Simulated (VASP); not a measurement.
# Si2Bi2S (P6/mmm) in VASP: notebook, part 2 of 2

VASP 6.6.1. Earlier steps stand in the parts before.

### 3 Single point, PBE

This run uses another cell than the first one, of 26.47 Å³/atom.

INCAR

```
  PREC = Accurate
  ENCUT = 520
  EDIFF = 1E-6
  ISMEAR = 0
  SIGMA = 0.1
  LREAL = False
  LASPH = True
  NELM = 80
  ALGO = Normal
  ISIF = 2
  LWAVE = False
  LCHARG = False
  GGA = PE
  NBANDS = 30
```

KPOINTS

```
regular mesh
0
Gamma
  6 6 2
```

POSCAR

```
Si2Bi2S
1.0
    3.3578728674     -0.0000000024      0.0000000000
   -1.6789364316      2.9080032070      0.0000000000
    0.0000000000      0.0000000000     13.5527570849
Si Bi S
2 2 1
Direct
    0.0000000000      0.0000000000      0.3443697800
    0.0000000000      0.0000000000      0.6556302200
    0.0000000000      0.0000000000      0.1153233405
    0.0000000000      0.0000000000      0.8846766595
    0.0000000000      0.0000000000      0.5000000000
```

Potentials or basis: VASP PAW PBE potentials, release 64 (Si, Bi_d, S).

Command:

```sh
$ cat potpaw_PBE.64/Si/POTCAR potpaw_PBE.64/Bi_d/POTCAR potpaw_PBE.64/S/POTCAR > POTCAR
$ mpirun -np 1 vasp_std > vasp.out
```

OUTCAR:

```text
PREC = Accurate
   ENCUT = 520
   EDIFF = 1E-6
   ISMEAR = 0
   LREAL = False
   LASPH = True
   NELM = 80
   ISIF = 2
   GGA = PE

 ion  position               nearest neighbor table
   1  0.000  0.000  0.344-   5 2.11   3 3.10
   2  0.000  0.000  0.656-   5 2.11   4 3.10
   3  0.000  0.000  0.115-   1 3.10   4 3.13
   4  0.000  0.000  0.885-   2 3.10   3 3.13
   5  0.000  0.000  0.500-   1 2.11   2 2.11

  LATTYP: Found a hexagonal cell.
 ALAT       =     3.3578728674
 C/A-ratio  =     4.0361138197

  Lattice vectors:

 A1 = (   3.3578728674,  -0.0000000024,   0.0000000000)
 A2 = (  -1.6789364316,   2.9080032070,   0.0000000000)
 A3 = (   0.0000000000,   0.0000000000,  13.5527570849)

Analysis of symmetry for initial positions (statically):
=====================================================================
 Subroutine PRICEL returns:
 Original cell was already a primitive cell.

 Routine SETGRP: Setting up the symmetry group for a
 hexagonal supercell.

 Subroutine GETGRP returns: Found 24 space group operations
[... 160 lines left out ...]

 E-fermi :   5.8203     XC(G=0):  -9.6188

 val. band max:        5.6912417858   @ k =   0.3333   0.1667   0.0000
 cond. band min:       5.8306756499   @ k =   0.3333   0.1667   0.5000
 fundamental gap:      0.1394338641
 Fermi energy:         5.8202998497

 k-point     1 :       0.0000    0.0000    0.0000
  band No.  band energies     occupation
      1     -17.2027      2.00000
      2     -17.0959      2.00000
      3     -17.0959      2.00000
      4     -17.0879      2.00000
      5     -17.0879      2.00000
      6     -17.0119      2.00000
[... 451 lines left out ...]
     29      10.4578      0.00000
     30      10.4578      0.00000

------------------------ aborting loop because EDIFF is reached ----------------------------------------

  FORCE on cell =-STRESS in cart. coord.  units (eV):
  Direction    XX          YY          ZZ          XY          YZ          ZX
  --------------------------------------------------------------------------------------
  -------------------------------------------------------------------------------------
  Total        0.1044493      0.1044493      0.0753023      0.0000000     -0.0000000      0.0000000
  in kB        1.2645306      1.2645306      0.9116578      0.0000000     -0.0000000      0.0000000
  external PRESSURE =       1.1469063 kB  Pullay stress =       0.0000000 kB

 VOLUME and BASIS-vectors are now :
 -----------------------------------------------------------------------------
  energy-cutoff  :      520.00
  volume of cell :      132.34
      direct lattice vectors                 reciprocal lattice vectors
     3.357872867 -0.000000002  0.000000000     0.297807582  0.171939288  0.000000000
    -1.678936432  2.908003207  0.000000000     0.000000000  0.343878576  0.000000000
     0.000000000  0.000000000 13.552757085     0.000000000  0.000000000  0.073785724

 POSITION                                       TOTAL-FORCE (eV/Angst)
 -----------------------------------------------------------------------------------
      0.00000      0.00000      4.66716         0.000000     -0.000000      0.026381
      0.00000      0.00000      8.88560         0.000000      0.000000     -0.026381
      0.00000      0.00000      1.56295        -0.000000      0.000000     -0.019842
      0.00000      0.00000     11.98981        -0.000000     -0.000000      0.019842
      0.00000      0.00000      6.77638         0.000000      0.000000     -0.000000
 -----------------------------------------------------------------------------------
    total drift:                               -0.000000     -0.000000      0.000000

  FREE ENERGIE OF THE ION-ELECTRON SYSTEM (eV)
  ---------------------------------------------------
  free  energy   TOTEN  =       -20.0225130259 eV

  energy  without entropy=      -20.0004855491  energy(sigma->0) =      -20.01149929
```

OSZICAR:

```text
N       E                     dE             d eps       ncg     rms          rms(c)
DAV:   1     0.412691622050E+03    0.41269E+03   -0.21183E+04   840   0.152E+03
DAV:   2     0.243251442971E+02   -0.38837E+03   -0.37477E+03   888   0.400E+02
DAV:   3    -0.186318173825E+02   -0.42957E+02   -0.41360E+02  1042   0.142E+02
DAV:   4    -0.205912613749E+02   -0.19594E+01   -0.19434E+01  1004   0.320E+01
DAV:   5    -0.206794595370E+02   -0.88198E-01   -0.88168E-01  1242   0.673E+00    0.999E+00
DAV:   6    -0.201310058609E+02    0.54845E+00   -0.43931E+00  1122   0.668E+00    0.538E+00
DAV:   7    -0.200397884240E+02    0.91217E-01   -0.14698E+00   914   0.342E+00    0.321E+00
DAV:   8    -0.200220188919E+02    0.17770E-01   -0.14137E-01   998   0.161E+00    0.609E-01
DAV:   9    -0.200224142889E+02   -0.39540E-03   -0.12898E-02  1160   0.485E-01    0.199E-01
DAV:  10    -0.200224646286E+02   -0.50340E-04   -0.11688E-03  1016   0.203E-01    0.835E-02
DAV:  11    -0.200225090465E+02   -0.44418E-04   -0.13264E-04  1026   0.749E-02    0.185E-02
DAV:  12    -0.200225128408E+02   -0.37944E-05   -0.15526E-05   920   0.227E-02    0.703E-03
DAV:  13    -0.200225130259E+02   -0.18510E-06   -0.31022E-06   882   0.122E-02
   1 F= -.20022513E+02 E0= -.20011499E+02  d E =-.220275E-01
```

stdout:

```text
POSCAR found type information on POSCAR SiBiS
 POSCAR found :  3 types and       5 ions
 scaLAPACK will be used
 LDA part: xc-table for (Slater+PW92), standard interpolation
 POSCAR, INCAR and KPOINTS ok, starting setup
 FFT: planning ... GRIDC
 FFT: planning ... GRID_SOFT
 FFT: planning ... GRID
 WAVECAR not read
 entering main loop
```

It took 2.1 min on 1 thread of Intel Xeon 8259CL, shared host; peak memory 0.29 GiB.

What came out:

```
Free energy            : -20.0225 eV
Pressure               : 0.1 GPa
Largest force          : 0.026 eV/Å
Band gap on the k mesh : zero (bands 22 and 23 overlap by 5.62 eV)
```

Forces on the atoms (eV/Å):
```
Si   0.000  0.000  0.026
Si   0.000  0.000 -0.026
Bi   0.000  0.000 -0.020
Bi   0.000  0.000  0.020
S    0.000  0.000  0.000
```

Caveat: the k points lie up to 0.36 Å⁻¹ apart, too coarse for converged energies and pressures of a metal; spin-orbit coupling is left out, which moves the levels of the heavy elements.

### 4 Single point, PBE

This run uses another cell than the first one, of 27.29 Å³/atom.

INCAR

```
  ALGO = Normal
  EDIFF = 1E-6
  ENCUT = 520
  GGA = PE
  ISIF = 2
  ISMEAR = 0
  LASPH = T
  LCHARG = F
  LREAL = F
  LWAVE = F
  NBANDS = 30
  NELM = 60
  PREC = Accurate
  SIGMA = 0.1
```

KPOINTS

```
k-points
0
Gamma
  12 12 4
```

POSCAR

```
Si2Bi2S
1.0
    3.3470422244      0.0000000000      0.0000000000
   -1.6735211122      2.8986235939      0.0000000000
    0.0000000000      0.0000000000     14.0663645209
Si Bi S
2 2 1
Direct
    0.0000000000      0.0000000000      0.3506736671
    0.0000000000      0.0000000000      0.6493263329
    0.0000000000      0.0000000000      0.1117360803
    0.0000000000      0.0000000000      0.8882639197
    0.0000000000      0.0000000000      0.5000000000
```

Command:

```sh
$ cat potpaw_PBE.64/Si/POTCAR potpaw_PBE.64/Bi_d/POTCAR potpaw_PBE.64/S/POTCAR > POTCAR
$ mpirun -np 1 vasp_std > vasp.out
```

Run time: 6.2 min. Hardware: 1 thread of Intel Xeon 8259CL, shared host; peak memory 0.4 GiB.

The run converged. Its results:

- Free energy: -20.0737 eV
- Pressure: -0.1 GPa
- Largest force: 0.035 eV/Å
- Band gap on the k mesh: zero (bands 22 and 23 overlap by 5.78 eV)

Forces on the atoms (eV/Å):
```
Si   0.000  0.000  0.035
Si   0.000  0.000 -0.035
Bi   0.000  0.000 -0.003
Bi   0.000  0.000  0.003
S    0.000  0.000  0.000
```

Stress tensor (GPa, compression positive):
```
-0.04  0.00  0.00
 0.00 -0.04  0.00
 0.00  0.00 -0.21
```

Levels at points of the mesh, in eV from the Fermi level:
```
           k point  band 19  band 20  band 21  band 22  band 23  band 24  band 25  band 26
(0.00, 0.00, 0.00)    -0.27     0.19     1.87     4.52     4.52     5.13     5.13     5.64
(0.50, 0.00, 0.00)    -2.48    -2.41    -1.32    -1.08    -0.77     2.02     2.58     3.00
(0.00, 0.00, 0.50)    -0.27    -0.27     3.27     4.46     4.49     4.49     5.29     5.29
(0.50, 0.00, 0.50)    -2.90    -2.55    -1.32    -0.70    -0.35     1.81     1.98     2.80
```

Caveat: spin-orbit coupling is left out, which moves the levels of the heavy elements.

### 5 Relaxation of cell and atoms, PBE

This run uses another cell than the first one, of 26.47 Å³/atom.

INCAR

```
SYSTEM = Si2Bi2S
  ALGO = Normal
  EDIFF = 1E-6
  EDIFFG = -0.01
  ENCUT = 600
  GGA = PE
  IBRION = 2
  ISIF = 3
  ISMEAR = 0
  LASPH = .TRUE.
  LCHARG = .FALSE.
  LREAL = .FALSE.
  LWAVE = .FALSE.
  NELM = 80
  NSW = 100
  PREC = Accurate
  SIGMA = 0.1
```

KPOINTS

```
k-points
0
G
  12 12 4
  0 0 0
```

POSCAR

```
Si2Bi2S
1.0
    3.3578728674      0.0000000000      0.0000000000
   -1.6789364337      2.9080032058      0.0000000000
    0.0000000000      0.0000000000     13.5527570849
Si Bi S
2 2 1
Direct
    0.0000000000      0.0000000000      0.3443697800
    0.0000000000      0.0000000000      0.6556302200
    0.0000000000      0.0000000000      0.1153233405
    0.0000000000      0.0000000000      0.8846766595
    0.0000000000      0.0000000000      0.5000000000
```

Command:

```sh
$ cat potpaw_PBE.64/Si/POTCAR potpaw_PBE.64/Bi_d/POTCAR potpaw_PBE.64/S/POTCAR > POTCAR
$ mpirun -np 1 vasp_std > vasp.out
```

Wall time 79 min (1 thread of Intel Xeon 8259CL, shared host); peak memory 0.46 GiB.

It converged, with:

| Property | Result |
| --- | --- |
| Free energy | -20.0734 eV |
| Relaxed volume | 27.24 Å³/atom |
| Relaxed cell | a = 3.346 Å, b = 3.346 Å, c = 14.048 Å, α = 90.00°, β = 90.00°, γ = 120.00° |
| Space group after relaxing (to 0.1 Å) | P6/mmm (No. 191) |
| Energy gained by relaxing | 9.1 meV/atom |
| Ionic steps | 24 |
| Pressure after relaxing | 0.0 GPa |
| Largest force after relaxing | 0.006 eV/Å |

Forces in eV/Å, atoms in the order of the input:
```
Si   0.000  0.000  0.006
Si   0.000  0.000 -0.006
Bi   0.000  0.000 -0.003
Bi   0.000  0.000  0.003
S    0.000  0.000  0.000
```

Step by step:
```csv
step,energy change (eV),largest force (eV/Å),pressure (GPa),volume (Å³)
1,0.0000,0.1883,0.31,132.34
2,-0.0131,0.4014,-0.40,133.30
3,-0.0140,0.4360,-0.57,133.56
4,-0.0230,0.3508,-0.40,133.30
5,-0.0315,0.1754,-0.02,132.79
6,-0.0317,0.1439,0.03,132.70
7,-0.0350,0.0945,0.33,132.75
8,-0.0352,0.0898,0.39,132.77
9,-0.0373,0.0958,0.24,133.54
10,-0.0391,0.1047,-0.11,135.25
11,-0.0413,0.0916,-0.22,135.70
12,-0.0424,0.1795,-0.43,136.46
13,-0.0433,0.1607,-0.38,136.47
14,-0.0448,0.1144,-0.21,136.48
15,-0.0441,0.1039,0.15,136.51
16,-0.0451,0.0817,-0.09,136.49
17,-0.0454,0.0597,-0.06,136.42
18,-0.0456,0.0221,0.02,136.25
19,-0.0456,0.0243,0.03,136.26
20,-0.0456,0.0141,0.01,136.26
21,-0.0457,0.0126,-0.01,136.25
22,-0.0457,0.0126,-0.01,136.25
23,-0.0457,0.0104,0.00,136.23
24,-0.0457,0.0065,0.01,136.19
```

Final structure:
```xyz
5
Lattice="3.3458 0.0000 0.0000 -1.6729 2.8975 0.0000 0.0000 0.0000 14.0484" Properties=species:S:1:pos:R:3 pbc="T T T"
Si    0.0000    0.0000    4.9257
Si    0.0000    0.0000    9.1227
Bi    0.0000    0.0000    1.5719
Bi    0.0000    0.0000   12.4765
S     3.3458    0.0000    7.0242
```

Levels at points of the mesh, in eV from the Fermi level:
| k point | band 18 | band 19 | band 20 | band 21 | band 22 | band 23 | band 24 | band 25 | band 26 |
| --- | --- | --- | --- | --- | --- | --- | --- | --- | --- |
| (0.00, 0.00, 0.00) | -0.28 | -0.28 | 0.19 | 1.89 | 4.53 | 4.53 | 5.13 | 5.13 | 5.64 |
| (0.50, 0.00, 0.00) | -3.98 | -2.48 | -2.41 | -1.33 | -1.07 | -0.77 | 2.02 | 2.57 | 3.00 |
| (0.00, 0.00, 0.50) | -0.86 | -0.28 | -0.28 | 3.29 | 4.47 | 4.49 | 4.49 | 5.29 | 5.29 |
| (0.50, 0.00, 0.50) | -3.92 | -2.91 | -2.56 | -1.33 | -0.70 | -0.34 | 1.81 | 1.98 | 2.80 |

Caveat: the highest band isn't always empty, so the run may have too few bands; spin-orbit coupling is left out, which moves the levels of the heavy elements.

### 6 The runs side by side

| task | cell | k mesh | cutoff (eV) | gap on the mesh (eV) | pressure (GPa) | largest force (eV/Å) |
| --- | --- | --- | --- | --- | --- | --- |
| single point | a = 4.037, b = 4.037, c = 9.022 Å, angles 90.0, 90.0, 120.0°, 5 atoms, atomic positions A | 6 × 6 × 2 | 520 | none | 141.7 | 39.37 |
| single point | a = 3.358, b = 3.358, c = 13.553 Å, angles 90.0, 90.0, 120.0°, 5 atoms, atomic positions B | 6 × 6 × 2 | 520 | none | 0.1 | 0.03 |
| single point | a = 3.347, b = 3.347, c = 14.066 Å, angles 90.0, 90.0, 120.0°, 5 atoms, atomic positions C | 12 × 12 × 4 | 520 | none | -0.1 | 0.04 |
| relaxation of cell and atoms | relaxed from a = 3.358, b = 3.358, c = 13.553 Å, angles 90.0, 90.0, 120.0°, 5 atoms, atomic positions B | 12 × 12 × 4 | 600 | - | 0.0 | 0.01 |

Alike in all rows: level PBE; potentials or basis VASP PAW PBE potentials, release 64 (Si, Bi_d, S); no spin polarisation; smearing gaussian 0.1 eV.

Caveats: some runs use coarse meshes; spin-orbit coupling is left out, which moves the levels of the heavy elements; atoms lie so close that the PAW spheres overlap strongly, which falsifies energies and pressures (at least some runs); the stress differs along the axes, from 1 to 423 GPa (at least some runs); this functional lacks dispersion, which binds layers or chains, so the pressure and a relaxed spacing across them are unreliable (at least some runs); forces of over 1 eV/Å act on the atoms, so gaps and moduli don't describe the material at rest (at least some runs); the highest band isn't always empty, so the run may have too few bands (at least some runs).

Absolute energies hang on the potentials; compare differences alone.

The gap in the log of VASP goes by the Fermi energy; the results here count the filled bands.

A second look at the settings:

The output of one of the VASP runs behind these results (Si2Bi2S, PBE, 12×12×4 mesh) holds a warning:

```
Your highest band is occupied at some k-points! Unless you are
performing a calculation for an insulator or semiconductor, without
unoccupied bands, you have included TOO FEW BANDS!! Please increase
the parameter NBANDS in file INCAR to ensure that the highest band
is unoccupied at all k-points. It is always recommended to include
a few unoccupied bands to accelerate the convergence of
molecular-dynamics runs (even for insulators or semiconductors),
since the presence of unoccupied bands improves wavefunction
prediction and helps to suppress 'band-crossings'.
```

With 26 bands the highest one wasn't always empty. A run without an empty band can't tell whether further states should be occupied, and if they should, its results are off.

So the calculation was run again with this line in the INCAR, all else as before:

```
NBANDS = 37
```

The warning no longer appears.

|  | first run | second run |
| --- | --- | --- |
| energy per atom, σ → 0 (eV) | -4.0131 | -4.0131 |
| relaxed volume per atom (Å³) | 27.24 | 27.26 |
| relaxed length of the first cell vector (Å) | 3.346 | 3.347 |
| relaxed length of the third cell vector (Å) | 14.048 | 14.052 |

Here the values hardly move, which could only be known by checking.

Both runs used VASP 6.6.1, the later one in a build with local bug fixes. The second took 63 min on one core of an Intel Xeon Platinum 8259CL, on a shared host.
